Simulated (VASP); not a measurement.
# How U changes MnFe3, part 3 of 3

Aim: follow the moments and the gap of MnFe3 as U grows. The start is a computed cell from the Materials Project.

VASP 6.6.1, plane waves and PAW; the level of theory is named at each step.

Still holding for the runs below: The magnetic state follows from one typed start and may not be the lowest. The k-mesh is coarse for a metal. A U on the itinerant d states of such a compound is hard to justify; it moves the bands at the Fermi level and favours large moments.

So far. Step 9 (Series over U, start order AFM, U 6): Energy at zero smearing: -40.50597 eV. Step 9 (Series over U, start order AFM, U 6): The run ends at a pressure of 84.93 GPa, with forces up to 0.33 eV/Å.

## 10. Series over U, start order fm, U 8 (continued)

Level of this step: r2SCAN, DFT+U (Fe d 8 eV, Mn d 8 eV), spin-polarised from a ferromagnetic start; plane waves and PAW (Fe, Mn) (VASP).

Parts of OUTCAR (step 10):

```text
  Total       21.1222022     21.1222022     26.7694338      0.0000000     -0.0000000      0.0000000
  in kB      818.1976990    818.1976990   1036.9510225      0.0000000     -0.0000000      0.0000000
  external PRESSURE =     891.1154735 kB  Pullay stress =       0.0000000 kB

 POSITION                                       TOTAL-FORCE (eV/Angst)
 -----------------------------------------------------------------------------------
     -0.00000      1.42621      5.86584         0.000000      0.000000     -0.520255
     -0.00000      1.42621      1.96071        -0.000000      0.000000      0.520255
      1.23514      0.71311      3.91327         0.000000     -0.000000      0.000000
      1.23514      0.71311      0.00000         0.000000     -0.000000      0.000000
 -----------------------------------------------------------------------------------
    total drift:                               -0.000005      0.000003     -0.000000

  FREE ENERGIE OF THE ION-ELECTRON SYSTEM (eV)
  ---------------------------------------------------
  free  energy   TOTEN  =       -37.8442207450 eV

  energy  without entropy=      -37.8432751013  energy(sigma->0) =      -37.84374792

 magnetization (x)
# of ion       s       p       d       tot
------------------------------------------
    1       -0.011  -0.110   3.342   3.221
    2       -0.011  -0.110   3.342   3.221
    3       -0.003  -0.076   3.398   3.319
    4        0.005  -0.013   4.316   4.308
--------------------------------------------------
tot         -0.019  -0.309  14.398  14.070

[... 2 parts as in an earlier step ...]

[... 1 further part left out ...]
[key lines of the parts left out:]
E-fermi :   8.5187
```

Energy at zero smearing: -37.84375 eV.

The run ends at a pressure of 89.11 GPa, with forces up to 0.52 eV/Å.

## 11. Series over U, start order AFM, U 8

This step: r2SCAN, DFT+U (Fe d 8 eV, Mn d 8 eV), spin-polarised from a ferrimagnetic start; plane waves and PAW (Fe, Mn) (VASP 6.6.1).

INCAR

```
SYSTEM = MnFe3
PREC = Accurate
ENCUT = 350
EDIFF = 1E-06
NELM = 150
ISMEAR = 0
SIGMA = 0.05
LREAL = .FALSE.
ALGO = Normal
METAGGA = R2SCAN
LASPH = .TRUE.
NBANDS = 29
ISPIN = 2
MAGMOM = 3 -3 3 -4
LDAU = .TRUE.
LDAUTYPE = 2
LDAUL = 2 2
LDAUU = 8 8
LDAUJ = 0 0
LDAUPRINT = 1
LMAXMIX = 4
LORBIT = 11
LWAVE = .FALSE.
LCHARG = .FALSE.
KPAR = 2
AMIX = 0.2
BMIX = 1E-04
AMIX_MAG = 0.8
BMIX_MAG = 1E-04
NEDOS = 1200
```

POSCAR

```
MnFe3
1.0
    2.4702761989      0.0000000000      0.0000000000
   -1.2351380994      2.1393219426      0.0000000000
    0.0000000000      0.0000000000      7.8265410000
Fe Mn
3 1
Direct
    0.3333333333      0.6666666667      0.7494800000
    0.3333333333      0.6666666667      0.2505200000
    0.6666666667      0.3333333333      0.5000000000
    0.6666666667      0.3333333333      0.0000000000
```

KPOINTS

```
Automatic mesh
0
Gamma
8 8 3
0 0 0
```

The projector-augmented-wave data sets are Fe and Mn (PBE family, release 64).

Run with:

```sh
$ mpirun -np 2 vasp_std
```

The log of the run:

```text
[... set-up lines as in an earlier step ...]
 entering main loop
       N       E                     dE             d eps       ncg     rms          rms(c)
DAV:   1     0.204724033387E+03    0.20472E+03   -0.10263E+04  2900   0.112E+03
DAV:   2    -0.185744093910E+02   -0.22330E+03   -0.20731E+03  2900   0.277E+02
DAV:   3    -0.370318310980E+02   -0.18457E+02   -0.17807E+02  3245   0.113E+02
DAV:   4    -0.372726712902E+02   -0.24084E+00   -0.24066E+00  3220   0.136E+01
[...]
DAV:  30    -0.374077501040E+02   -0.20728E-05   -0.16579E-06  2232   0.140E-02    0.302E-03
DAV:  31    -0.374077547094E+02   -0.46054E-05   -0.99822E-07  2037   0.126E-02    0.169E-03
DAV:  32    -0.374077545623E+02    0.14712E-06   -0.45520E-07  1642   0.657E-03
   1 F= -.37407755E+02 E0= -.37407278E+02  d E =-.953741E-03  mag=    -1.1864
```

It took 95 s on 2 MPI ranks of Intel Xeon Platinum 8488C (Sapphire Rapids), shared host; peak memory 0.31 GiB.

OUTCAR, selected parts (step 11):

```text
  Total       23.6950374     23.6950374     27.4229372      0.0000000     -0.0000000      0.0000000
  in kB      917.8600268    917.8600268   1062.2653797      0.0000000     -0.0000000      0.0000000
  external PRESSURE =     965.9951444 kB  Pullay stress =       0.0000000 kB

 POSITION                                       TOTAL-FORCE (eV/Angst)
 -----------------------------------------------------------------------------------
     -0.00000      1.42621      5.86584         0.000000     -0.000000     -0.669378
     -0.00000      1.42621      1.96071        -0.000000      0.000000      0.437408
      1.23514      0.71311      3.91327         0.000000      0.000000      0.055218
      1.23514      0.71311      0.00000         0.000000     -0.000000      0.176752
 -----------------------------------------------------------------------------------
    total drift:                               -0.000007      0.000004      0.001156

  FREE ENERGIE OF THE ION-ELECTRON SYSTEM (eV)
  ---------------------------------------------------
  free  energy   TOTEN  =       -37.4077545623 eV

  energy  without entropy=      -37.4068008218  energy(sigma->0) =      -37.40727769

 magnetization (x)
# of ion       s       p       d       tot
------------------------------------------
    1        0.017  -0.019   3.300   3.298
    2       -0.016   0.016  -3.368  -3.368
    3        0.019  -0.005   3.414   3.428
    4       -0.032  -0.075  -4.372  -4.479
--------------------------------------------------
tot         -0.011  -0.083  -1.026  -1.121

[... 2 parts as in an earlier step ...]

[... 1 further part left out ...]
[key lines of the parts left out:]
E-fermi :   8.8949
```

Energy at zero smearing: -37.40728 eV.

The run ends at a pressure of 96.60 GPa, with forces up to 0.67 eV/Å.

## 12. Summary

This step: DFT+U series, r2SCAN; plane waves and PAW (VASP 6.6.1).

Derived from the runs above.

Energies at different U are not comparable. U series, by row:

```
U (eV)  J (eV)  LDAUTYPE  start  energy (eV/atom)  mean moment (μB)  gap on the mesh (eV)  pressure (GPa)
     0       0         -    afm            -14.02             2.066                     0           21.68
     1       0         2     fm             -13.2             2.886                     0           54.55
     1       0         2    afm            -13.13             2.366                     0           31.58
     4     0.5         1     fm             -11.6              3.08                     0           65.55
     4     0.5         1    afm            -11.45             3.151                     0           68.68
     6       0         2     fm            -10.28             3.414                     0           83.29
     6       0         2    afm            -10.13             3.437                     0           84.93
     8       0         2     fm            -9.461             3.517                     0           89.11
     8       0         2    afm            -9.352             3.643                     0            96.6
```

## 13. Results

- U = 0 eV, J = 0 eV, afm start: mean size of the moments 2.07 μB
- U = 1 eV, J = 0 eV, fm start: mean size of the moments 2.89 μB
- U = 1 eV, J = 0 eV, afm start: mean size of the moments 2.37 μB
- U = 4 eV, J = 0.5 eV, fm start: mean size of the moments 3.08 μB
- U = 4 eV, J = 0.5 eV, afm start: mean size of the moments 3.15 μB
- U = 6 eV, J = 0 eV, fm start: mean size of the moments 3.41 μB
- U = 6 eV, J = 0 eV, afm start: mean size of the moments 3.44 μB
- U = 8 eV, J = 0 eV, fm start: mean size of the moments 3.52 μB
- U = 8 eV, J = 0 eV, afm start: mean size of the moments 3.64 μB

What this shows: At U = 4, 6 and 8 eV the two starts end 0.11 to 0.15 eV an atom apart. So large a difference can come from other orbital or spin states as well as from the order, so the rows below need not follow one state over U. In the runs at U = 1, J = 0 eV (afm) the charge density had not settled, so their rows mean little. For the ferromagnetic start without J, from U = 1 to 8 eV the mean moment goes from 2.89 to 3.52 μB, the cell stays metallic, and the pressure goes from 54.6 to 89.1 GPa. A jump between neighbouring rows can also mean that the runs ended in different spin or orbital states. U acts inside the PAW spheres, so the same number means something else in a code with other projectors.

## Going back: the electronic cycle stopped too early

The run discussed here is shown in an earlier part, not in this one.

The electronic cycle of the single point of MnFe3 at r2SCAN+U with LDAUU = 1 1 and MAGMOM = 3 -3 3 -4 ended like this:

```text
DAV:  48    -0.525282437344E+02    0.67708E-03   -0.24798E-04  5213   0.175E-01    0.566E-01
DAV:  49    -0.525280202949E+02    0.22344E-03   -0.41000E-05  4648   0.632E-02    0.594E-01
DAV:  50    -0.525280197423E+02    0.55259E-06   -0.14361E-06  2400   0.130E-02
```

It met EDIFF = 1e-06 eV while the density's residual, rms(c) in the last column, was still 0.059. EDIFF only tests the change in energy from one step to the next, and that can pause while the density is still moving.

The rerun has a tighter EDIFF. Gentler mixing helps it to converge. Changes to INCAR:

```diff
-EDIFF = 1E-06
+EDIFF = 1E-09
-NELM = 150
+NELM = 500
-AMIX = 0.2
+AMIX = 0.1
-BMIX = 1E-04
+BMIX = 1
-AMIX_MAG = 0.8
+AMIX_MAG = 0.4
-BMIX_MAG = 1E-04
+BMIX_MAG = 1
+AMIN = 0.01
```

The runs side by side:

| run | EDIFF (eV) | last rms(c) | pressure (GPa) | wall time |
| --- | --- | --- | --- | --- |
| first run | 1e-06 | 5.9e-02 | 31.58 | 2.4 min |
| the same again | 1e-06 | 5.9e-02 | 31.58 | 1.7 min |
| test | 1e-08 | 9.3e-07 | 39.85 | 84 s |
| rerun | 1e-09 | 6.4e-08 | 39.85 | 94 s |

The last two rows agree within 0.01 GPa, so these results are converged in this setting to about that. The first run was on 2 MPI ranks of Intel Xeon Platinum 8488C (Sapphire Rapids), shared host. The new runs used another build of VASP 6.6.1, on 2 MPI ranks of AMD EPYC (Zen 4) in a virtual machine, shared host.

The pressure goes from 31.58 to 39.85 GPa. The first input, converged more tightly, ends 19 meV an atom lower than the first run, so that run had either stopped well short of this solution or held another electronic state. The rerun also ends with another magnetic moment than the first run. These values supersede the first ones. Other numbers and conclusions that rest on the first run may be off too.

[Lines on the potential files, build, host, timing and source positions are cut from VASP's logs without a mark.]

[Logs are printed without paths, hosts, clocks, repeated set-up lines and the standing remarks that a program may print on its own settings, such as how far it seeks lower states.]

[Hosts, paths, dates, database ids (printed as entryN), source tags and the programs' standing remarks are cut or masked in the printed files.]

[In band tables of VASP the shares of atoms and orbitals are scaled to a sum of 1 inside the atoms' spheres.]

[Runs that stopped without an error message from VASP are left out.]
